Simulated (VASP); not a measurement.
# GaAs: GW quasiparticle gap, part 2 of 3

Wanted: how far GW moves the Kohn-Sham levels of GaAs. The cell is of the zinc-blende type, one of the forms listed for this formula. The start is a cell from a database of measured crystal structures.

VASP 6.6.1, plane waves and PAW; the level of theory is named at each step.

So far, gap on the k-mesh (eV): step 3 (empty bands, PAW datasets [As_GW, Ga_d_GW], pseudo set GW …) 0.506.

## (4) G0W0, pseudo set GW light

This step: G0W0 on PBE; plane waves and PAW (As_GW, Ga_d_GW) (VASP 6.6.1).

G0W0 keeps orbitals and screening fixed and shifts each of the lowest NBANDSGW levels once.

INCAR

```
SYSTEM = GaAs
PREC = Accurate
ENCUT = 430
ISMEAR = 0
SIGMA = 0.01
LREAL = .FALSE.
GGA = PE
NBANDS = 296
ALGO = EVGW0
NELMGW = 1
ENCUTGW = 200
NOMEGA = 48
PRECFOCK = Fast
NBANDSGW = 24
LWAVE = .FALSE.
LCHARG = .FALSE.
```

POSCAR

```
GaAs
1.0
    0.0000000000      2.8268500000      2.8268500000
    2.8268500000      0.0000000000      2.8268500000
    2.8268500000      2.8268500000      0.0000000000
As Ga
1 1
Direct
    0.7500000000      0.7500000000      0.7500000000
    0.0000000000      0.0000000000      0.0000000000
```

KPOINTS

```
Automatic mesh
0
Gamma
6 6 6
0 0 0
```

PAW data sets: As_GW and Ga_d_GW (PBE family, release 64).

On the command line:

```console
mpirun -np 8 vasp_std
```

Log:

```text
[banner, memory and clock lines left out]
running    8 mpi-ranks, on    1 nodes
 distrk:  each k-point on    8 cores,    1 groups
 distr:  one band on    1 cores,    8 groups

 POSCAR found type information on POSCAR AsGa
 POSCAR found :  2 types and       2 ions
 [... a notice as in an earlier step ...]

|                                                                             |
|           W    W    AA    RRRRR   N    N  II  N    N   GGGG   !!!           |
|           W    W   A  A   R    R  NN   N  II  NN   N  G    G  !!!           |
|           W    W  A    A  R    R  N N  N  II  N N  N  G       !!!           |
|           W WW W  AAAAAA  RRRRR   N  N N  II  N  N N  G  GGG   !            |
|           WW  WW  A    A  R   R   N   NN  II  N   NN  G    G                |
|           W    W  A    A  R    R  N    N  II  N    N   GGGG   !!!           |
|                                                                             |
|     The default for ENCUTGWSOFT is different in this version of VASP.       |
|     please manually set ENCUTGWSOFT =200 in the INCAR file.                 |
|                                                                             |

 LDA part: xc-table for (Slater+PW92), standard interpolation
 found WAVECAR, reading the header
 POSCAR, INCAR and KPOINTS ok, starting setup
 FFT: planning ... GRIDC
 FFT: planning ... GRID_SOFT
 FFT: planning ... GRID
 reading WAVECAR
 the WAVECAR file was read successfully
 initial charge from wavefunction
 available memory per node:     85.48 GB, setting MAXMEM to     87532

 The Fermi energy was updated, please check that it is located mid-gap
 values below the HOMO (VB) or above the LUMO (CB) will cause erroneous energies
 E-fermi :   4.1093

 calculate exact exchange contribution
 the WAVEDER file was read successfully
|                                                                             |
|           W    W    AA    RRRRR   N    N  II  N    N   GGGG   !!!           |
|           W    W   A  A   R    R  NN   N  II  NN   N  G    G  !!!           |
|           W    W  A    A  R    R  N N  N  II  N N  N  G       !!!           |
|           W WW W  AAAAAA  RRRRR   N  N N  II  N  N N  G  GGG   !            |
|           WW  WW  A    A  R   R   N   NN  II  N   NN  G    G                |
|           W    W  A    A  R    R  N    N  II  N    N   GGGG   !!!           |
|                                                                             |
|     Automatic setting of frequency mesh for GW failed. Frequency mesh       |
|     properly not suitable for determining QP energies. Consider             |
|     increasing number of kpoints.                                           |
|                                                                             |

energies w=
    0.000    0.000    0.252    0.000    0.503    0.000    0.751    0.000
    0.997    0.000    1.239    0.000    1.477    0.000    1.710    0.000
    1.940    0.000    2.164    0.000    2.385    0.000    2.603    0.000
    2.817    0.000    3.029    0.000    3.239    0.000    3.448    0.000
    3.657    0.000    3.867    0.000    4.079    0.000    4.294    0.000
    4.512    0.000    4.736    0.000    4.967    0.000    5.206    0.000
    5.456    0.000    5.718    0.000    5.995    0.000    6.289    0.000
    6.605    0.000    6.946    0.000    7.319    0.000    7.727    0.000
    8.182    0.000    8.693    0.000    9.272    0.000    9.940    0.000
   10.721    0.000   11.646    0.000   12.765    0.000   14.147    0.000
   15.903    0.000   18.205    0.000   21.358    0.000   25.929    0.000
   33.139    0.000   46.147    0.000   76.477    0.000  225.934    0.000
 responsefunction array rank=     304
 LDA part: xc-table for (Slater+PW92), standard interpolation

 min. memory requirement per mpi rank    406.8 MB, per node   3254.1 MB

 allocating   6 responsefunctions rank=   304
 shmem allocating  48 responsefunctions rank=   304
 response function shared by NCSHMEM nodes    1
 Doing            6  frequencies on each core in blocks of           48
NQ=   1    0.0000    0.0000    0.0000,
|.........|.........|.........|.........|.........|.........|.........|.........
 performed       1343000 updates of chi_q(r,r)
[... 19 lines left out ...]
 performed      13769000 updates of chi_q(r,r)
 total number of BLAS operations       9204.64 Gflops
NQ=   7    0.5000    0.1667    0.0000,
|.........|.........|.........|.........|.........|.........|.........|.........
 performed      17300000 updates of chi_q(r,r)
 total number of BLAS operations      11629.85 Gflops
NQ=   8   -0.3333    0.1667    0.0000,
|.........|.........|.........|.........|.........|.........|.........|.........
 performed      20831000 updates of chi_q(r,r)
 total number of BLAS operations      13908.36 Gflops
NQ=   9   -0.1667    0.1667    0.0000,
|.........|.........|.........|.........|.........|.........|.........|.........
 performed      23907000 updates of chi_q(r,r)
 total number of BLAS operations      16050.26 Gflops
NQ=  10    0.3333    0.3333    0.0000,
|.........|.........|.........|.........|.........|.........|.........|.........
 performed      26216000 updates of chi_q(r,r)
 total number of BLAS operations      17735.22 Gflops
NQ=  11    0.5000    0.3333    0.0000,
|.........|.........|.........|.........|.........|.........|.........|.........
 performed      29747000 updates of chi_q(r,r)
 total number of BLAS operations      20111.02 Gflops
NQ=  12   -0.3333    0.3333    0.0000,
|.........|.........|.........|.........|.........|.........|.........|.........
 performed      32823000 updates of chi_q(r,r)
 total number of BLAS operations      22096.16 Gflops
NQ=  13    0.5000    0.5000    0.0000,
|.........|.........|.........|.........|.........|.........|.........|.........
 performed      34592000 updates of chi_q(r,r)
 total number of BLAS operations      23387.19 Gflops
NQ=  14    0.5000    0.3333    0.1667,
|.........|.........|.........|.........|.........|.........|.........|.........
 performed      38549000 updates of chi_q(r,r)
 total number of BLAS operations      26013.17 Gflops
NQ=  15   -0.3333    0.3333    0.1667,
|.........|.........|.........|.........|.........|.........|.........|.........
 performed      42279000 updates of chi_q(r,r)
 total number of BLAS operations      28454.05 Gflops
NQ=  16   -0.3333    0.5000    0.1667,
|.........|.........|.........|.........|.........|.........|.........|.........
 performed      45369000 updates of chi_q(r,r)
 total number of BLAS operations      30533.51 Gflops
 resolving degeneracies of screened two electron integrals

 calculate QP shifts <psi_nk| G(iteration)W_0 |psi_nk>: iteration 1
 entering main loop
```

Elapsed: 9.2 min, on 8 MPI ranks of AMD EPYC 7R43, shared host; peak memory 3.4 GiB.

From OUTCAR (step 4):

```text
The static configuration has the point symmetry T_d .

 Found     16 irreducible k-points:

   k-points           NKPTS =     16   k-points in BZ     NKDIM =    216   number of bands    NBANDS=    296

   NELECT =      18.0000    total number of electrons

 E-fermi :   4.1093

 QP shifts <psi_nk| G(iteration)W_0 |psi_nk>: iteration 1
 for sc-GW calculations column KS-energies equals QP-energies in previous step
 and V_xc(KS)=  KS-energies - (<T + V_ion + V_H > + <T+V_H+V_ion>^1  + <V_x>^1)
 k-point   1 :       0.0000    0.0000    0.0000
  band No.  KS-energies  QP-energies   sigma(KS)   V_xc(KS)     V^pw_x(r,r')   Z            occupation Imag(sigma)
    ...
      6      -8.8725      -9.3647     -11.9204     -11.1370     -18.1143       0.6282       2.0000       0.5594
      7       3.8563       3.2646     -12.6294     -11.8420     -13.3788       0.7514       2.0000      -0.1933
      8       3.8563       3.2646     -12.6294     -11.8420     -13.3788       0.7514       2.0000      -0.1933
      9       3.8563       3.2646     -12.6294     -11.8420     -13.3788       0.7514       2.0000      -0.1933
     10       4.3623       4.6235     -11.1460     -11.4873      -7.5098       0.7651       0.0000      -0.4074
     11       7.5756       7.5106     -10.0956     -10.0096      -5.6704       0.7549       0.0000      -0.3159
     12       7.5756       7.5106     -10.0956     -10.0096      -5.6704       0.7549       0.0000      -0.3159
     13       7.5756       7.5106     -10.0956     -10.0096      -5.6704       0.7549       0.0000      -0.3159
    ...

 k-point   2 :       0.1667    0.0000    0.0000
  band No.  KS-energies  QP-energies   sigma(KS)   V_xc(KS)     V^pw_x(r,r')   Z            occupation Imag(sigma)
    ...
      6      -8.5522      -9.0731     -12.1422     -11.3268     -18.2458       0.6389       2.0000       0.5377
      7       1.1406       0.5985     -12.1040     -11.3648     -13.4851       0.7334       2.0000      -0.2195
      8       3.4748       2.8635     -12.4451     -11.6309     -13.2723       0.7508       2.0000      -0.1943
      9       3.4748       2.8635     -12.4451     -11.6309     -13.2723       0.7508       2.0000      -0.1943
     10       5.4794       5.5855     -10.7274     -10.8666      -6.9154       0.7626       0.0000      -0.3540
     11       8.1227       8.0751     -10.2295     -10.1660      -5.6575       0.7489       0.0000      -0.3222
     12       8.1227       8.0751     -10.2295     -10.1660      -5.6575       0.7489       0.0000      -0.3222
     13       8.5306       8.5116     -10.3949     -10.3694      -5.8201       0.7461       0.0000      -0.3288
    ...

 k-point   3 :       0.3333    0.0000    0.0000
  band No.  KS-energies  QP-energies   sigma(KS)   V_xc(KS)     V^pw_x(r,r')   Z            occupation Imag(sigma)
    ...
      6      -7.7250      -8.2843     -12.5939     -11.7460     -18.4265       0.6597       2.0000       0.4781
      7      -1.5267      -2.1612     -11.7406     -10.8424     -14.5165       0.7064       2.0000      -0.1043
      8       2.9279       2.2864     -12.2977     -11.4385     -13.3208       0.7465       2.0000      -0.1916
      9       2.9279       2.2864     -12.2977     -11.4385     -13.3208       0.7465       2.0000      -0.1916
     10       5.0622       5.1239     -10.3532     -10.4336      -6.5625       0.7678       0.0000      -0.3475
     11       8.5407       8.4790      -9.9749      -9.8923      -5.2961       0.7473       0.0000      -0.3141
     12       8.5407       8.4790      -9.9749      -9.8923      -5.2961       0.7473       0.0000      -0.3141
     13      11.0984      11.0579      -9.9382      -9.8831      -4.4973       0.7343       0.0000      -0.4195
    ...

[... 7 parts as in an earlier step ...]

[... 5 further parts left out ...]
```

Numbers from this step:

```yaml
quasiparticle_gap_on_the_mesh: 1.359 eV
smallest_direct_quasiparticle_gap_on_the_mesh: 1.359 eV
gap_of_the_starting_orbitals_on_the_mesh: 0.5060 eV
```

GW takes the gap from 0.506 to 1.359 eV. Spin-orbit coupling is left out. The value holds for 296 bands, ENCUTGW = 200 eV and this mesh, and isn't shown to be converged in them. VASP warns that the automatic setting of its frequency mesh failed and advises more k points, so the value is in doubt.

## (5) Another starting point

This step: PBE; plane waves and PAW (As_sv_GW, Ga_sv_GW) (VASP 6.6.1).

To see what the semicore shells do, the chain is made again with data sets that hold them, at their higher cutoff. A small SIGMA keeps every occupation at zero or full.

INCAR

```
SYSTEM = GaAs
PREC = Accurate
ENCUT = 440
EDIFF = 1E-08
NELM = 100
ISMEAR = 0
SIGMA = 0.01
LREAL = .FALSE.
ALGO = Normal
GGA = PE
NBANDS = 28
LORBIT = 11
LWAVE = .TRUE.
LCHARG = .FALSE.
KPAR = 8
```

POSCAR is that of step 4.

KPOINTS is that of step 4.

PAW data sets: As_sv_GW and Ga_sv_GW (PBE family, release 64).

On the command line:

```console
mpirun -np 8 vasp_std
```

Log:

```text
[banner, memory and clock lines left out]
running    8 mpi-ranks, on    1 nodes
 distrk:  each k-point on    1 cores,    8 groups
 distr:  one band on    1 cores,    1 groups

 POSCAR found type information on POSCAR AsGa
 POSCAR found :  2 types and       2 ions
 [... a notice as in an earlier step ...]

 LDA part: xc-table for (Slater+PW92), standard interpolation
 POSCAR, INCAR and KPOINTS ok, starting setup
 FFT: planning ... GRIDC
 FFT: planning ... GRID_SOFT
 FFT: planning ... GRID
 WAVECAR not read
 entering main loop
       N       E                     dE             d eps       ncg     rms          rms(c)
DAV:   1     0.636539692799E+03    0.63654E+03   -0.24622E+04  1340   0.131E+04
DAV:   2     0.955418087780E+02   -0.54100E+03   -0.53196E+03  1648   0.241E+03
DAV:   3    -0.261704734403E+01   -0.98159E+02   -0.97519E+02  1656   0.634E+02
DAV:   4    -0.806259364182E+01   -0.54455E+01   -0.54394E+01  1664   0.130E+02
DAV:   5    -0.831916869241E+01   -0.25658E+00   -0.25651E+00  1452   0.234E+01    0.245E+00
DAV:   6    -0.823762832931E+01    0.81540E-01   -0.90077E-01  1624   0.354E+01    0.136E+00
DAV:   7    -0.821350681918E+01    0.24122E-01   -0.12186E-01  1576   0.933E+00    0.492E-01
DAV:   8    -0.821376162118E+01   -0.25480E-03   -0.98524E-03  1648   0.422E+00    0.146E-01
DAV:   9    -0.821428378617E+01   -0.52216E-03   -0.16734E-03  1756   0.831E-01    0.414E-02
DAV:  10    -0.821444337552E+01   -0.15959E-03   -0.22056E-04  1456   0.474E-01    0.159E-02
DAV:  11    -0.821447481553E+01   -0.31440E-04   -0.63131E-05  1472   0.171E-01    0.261E-03
DAV:  12    -0.821447551118E+01   -0.69565E-06   -0.23923E-06  1744   0.329E-02    0.141E-03
DAV:  13    -0.821447609143E+01   -0.58025E-06   -0.48897E-07  1136   0.124E-02    0.295E-04
DAV:  14    -0.821447612268E+01   -0.31248E-07   -0.25053E-08   896   0.746E-03    0.860E-05
DAV:  15    -0.821447611416E+01    0.85201E-08   -0.76387E-09   752   0.289E-03
   1 F= -.82144761E+01 E0= -.82144761E+01  d E =0.000000E+00
 writing wavefunctions
```

Wall time 6.2 s (8 MPI ranks); peak memory 1.2 GiB.

From OUTCAR (step 5):

```text
   k-points           NKPTS =     16   k-points in BZ     NKDIM =     16   number of bands    NBANDS=     28

   ENCUT  =  440.0 eV  32.34 Ry    5.69 a.u.   6.84  6.84  6.84*2*pi/ulx,y,z

   NELECT =      44.0000    total number of electrons

 E-fermi :   4.1619

 k-point     1 :       0.0000    0.0000    0.0000
  band No.  band energies     occupation
    ...
     18     -10.8082      2.00000
     19      -8.8555      2.00000
     20       3.8766      2.00000
     21       3.8766      2.00000
     22       3.8767      2.00000
     23       4.3766      0.00000
     24       7.6080      0.00000
     25       7.6080      0.00000
     26       7.6081      0.00000
     27      11.4670      0.00000
    ...

  Total        0.3230750      0.3230750      0.3230750      0.0000000      0.0000000      0.0000000
  in kB       11.4571258     11.4571258     11.4571258      0.0000000      0.0000000      0.0000000
  external PRESSURE =      11.4571258 kB  Pullay stress =       0.0000000 kB

 POSITION                                       TOTAL-FORCE (eV/Angst)
 -----------------------------------------------------------------------------------
      4.24027      4.24027      4.24027        -0.000000     -0.000000     -0.000000
      0.00000      0.00000      0.00000         0.000000      0.000000      0.000000
 -----------------------------------------------------------------------------------
    total drift:                               -0.000001     -0.000001      0.000012

  FREE ENERGIE OF THE ION-ELECTRON SYSTEM (eV)
  ---------------------------------------------------
  free  energy   TOTEN  =        -8.2144761142 eV

  energy  without entropy=       -8.2144761142  energy(sigma->0) =       -8.21447611

[... 5 parts as in an earlier step ...]

[... 10 further parts left out ...]
```

This step gave:

| Quantity | Value |
| --- | --- |
| free energy (TOTEN) | -8.214 eV |
| Fermi energy | 4.162 eV |
| pressure | 1.146 GPa |
| gap on the k-mesh | 0.4999 eV |
| least direct gap on the k-mesh | 0.4999 eV |

The run ends at a pressure of 1.15 GPa.

## (6) Empty bands, pseudo set GW sv

The empty bands are made again, for the run that follows.

INCAR

```
SYSTEM = GaAs
PREC = Accurate
ENCUT = 440
ISMEAR = 0
SIGMA = 0.01
LREAL = .FALSE.
GGA = PE
NBANDS = 296
ALGO = Exact
NELM = 1
LWAVE = .TRUE.
LCHARG = .FALSE.
LOPTICS = .TRUE.
NEDOS = 1000
CSHIFT = 0.1
```

POSCAR is that of step 5.

KPOINTS is that of step 5.

On the command line:

```console
mpirun -np 8 vasp_std
```

Log:

```text
[banner, memory and clock lines left out]
running    8 mpi-ranks, on    1 nodes
[...]
[... a notice as in an earlier step ...]

 LDA part: xc-table for (Slater+PW92), standard interpolation
 found WAVECAR, reading the header
  number of bands has changed, file:    28 present:   296
  trying to continue reading WAVECAR, but it might fail
 POSCAR, INCAR and KPOINTS ok, starting setup
[...]
reading WAVECAR
 random initialization beyond band           28
 the WAVECAR file was read successfully
 initial charge from wavefunction
 entering main loop
       N       E                     dE             d eps       ncg     rms          rms(c)
DIA:   1    -0.821447611022E+01   -0.82145E+01    0.00000E+00     0   0.000E+00
   1 F= -.82144761E+01 E0= -.82144761E+01  d E =-.470636-141
 writing wavefunctions
 optical routines
 imaginary and real dielectric function
 recalculating local potential from charge density
 direction            1
 direction            2
 direction            3
```

Wall time 12 s (8 MPI ranks); peak memory 1.3 GiB.

From OUTCAR (step 6):

```text
  Total        0.3283683      0.3283683      0.3283683      0.0000000      0.0000000     -0.0000000
  in kB       11.6448407     11.6448407     11.6448407      0.0000000      0.0000000     -0.0000000
  external PRESSURE =      11.6448407 kB  Pullay stress =       0.0000000 kB

  FREE ENERGIE OF THE ION-ELECTRON SYSTEM (eV)
  ---------------------------------------------------
  free  energy   TOTEN  =        -8.2144761102 eV

  energy  without entropy=       -8.2144761102  energy(sigma->0) =       -8.21447611

[... 3 parts as in an earlier step ...]

[... 1 further part left out ...]
[key lines of the parts left out:]
E-fermi :   4.1992
```

## Rerun on a finer frequency grid

Before these numbers are used, one warning in the log of the run of step 4 needs an answer:

```text
 -----------------------------------------------------------------------------
|                                                                             |
|           W    W    AA    RRRRR   N    N  II  N    N   GGGG   !!!           |
|           W    W   A  A   R    R  NN   N  II  NN   N  G    G  !!!           |
|           W    W  A    A  R    R  N N  N  II  N N  N  G       !!!           |
|           W WW W  AAAAAA  RRRRR   N  N N  II  N  N N  G  GGG   !            |
|           WW  WW  A    A  R   R   N   NN  II  N   NN  G    G                |
|           W    W  A    A  R    R  N    N  II  N    N   GGGG   !!!           |
|                                                                             |
|     Automatic setting of frequency mesh for GW failed. Frequency mesh       |
|     properly not suitable for determining QP energies. Consider             |
|     increasing number of kpoints.                                           |
|                                                                             |
 -----------------------------------------------------------------------------
```

The input set NOMEGA = 48 and nothing else about the grid, which reaches 226 eV with a spacing of 0.78 eV near 10 eV. Its first step, 0.25 eV, is too large beside a starting gap of 0.51 eV. The warning suggests more k points, but the grid itself can be refined on the same mesh. A coarse grid also brings a wide broadening, because the default CSHIFT goes as OMEGAMAX/NOMEGA, and that shifts the quasiparticle levels.

The rerun takes more frequencies, sets the end of the grid's dense part (OMEGAMAX), and fixes CSHIFT so that grid and broadening can be tested one at a time. After a fresh ground state and empty bands, the GW step runs with these changes:

```diff
-NOMEGA = 48
+NOMEGA = 384
+MAXMEM = 1400
+OMEGAMAX = 30
+CSHIFT = 0.2
```

MAXMEM only caps each rank's memory. Started by `mpirun -np 8 vasp_std`, it gives these band edges in OUTCAR:

```text
 k-point   1 :       0.0000    0.0000    0.0000
  band No.  KS-energies  QP-energies   sigma(KS)   V_xc(KS)     V^pw_x(r,r')   Z            occupation Imag(sigma)
    ...
      9       3.8563       3.3121     -12.5661     -11.8420     -13.3788       0.7516       2.0000       0.0165
     10       4.3623       4.6486     -11.1107     -11.4873      -7.5098       0.7601       0.0000      -0.0604
```

All runs of the test:

| run | NOMEGA | OMEGAMAX (eV) | CSHIFT (eV) | spacing near 10 eV (eV) | grid warning | gap (eV) | wall time |
| --- | --- | --- | --- | --- | --- | --- | --- |
| first run | 48 | default | default | 0.78 | yes | 1.359 | 9.2 min |
| the same again | 48 | default | default | 0.78 | yes | 1.359 | 13 min |
| test | 192 | 30 | 0.4 | 0.20 | no | 1.374 | 12 min |
| test | 192 | 30 | 0.2 | 0.20 | no | 1.338 | 11 min |
| rerun | 384 | 30 | 0.2 | 0.15 | no | 1.337 | 13 min |
| test | 384 | 30 | 0.1 | 0.15 | no | 1.323 | 12 min |

Doubling the grid from 192 to 384 points moves the gap by 2 meV, and the warning is gone. Halving the broadening from 0.4 to 0.2 eV moves it by 36 meV, and halving it again by 13 meV. So the frequency integration is now good to about 0.03 eV. Differences are taken before rounding. The first run was on 8 MPI ranks of AMD EPYC 7R43 (Zen 3), shared host. The new runs used another build of VASP 6.6.1, on 8 MPI ranks of AMD EPYC (Zen 4) in a virtual machine, shared host.

The gap goes from 1.359 to 1.337 eV. So the coarse grid happened to matter little here, which only the rerun could show. Convergence in the bands, the response cutoff and the k mesh is a separate matter, which this test doesn't settle.

(Part 2 of 3 ends here.)

[Lines on the potential files, build, host, timing and source positions are cut from VASP's logs without a mark.]

[Logs are printed without paths, hosts, clocks, repeated set-up lines and the standing remarks that a program may print on its own settings, such as how far it seeks lower states.]

[Hosts, paths, dates, database ids (printed as entryN), source tags and the programs' standing remarks are cut or masked in the printed files.]

[Pressures printed for these runs are not shown converged in the cutoff: they can be off by several GPa and have the wrong sign.]

[In band tables of VASP the shares of atoms and orbitals are scaled to a sum of 1 inside the atoms' spheres.]
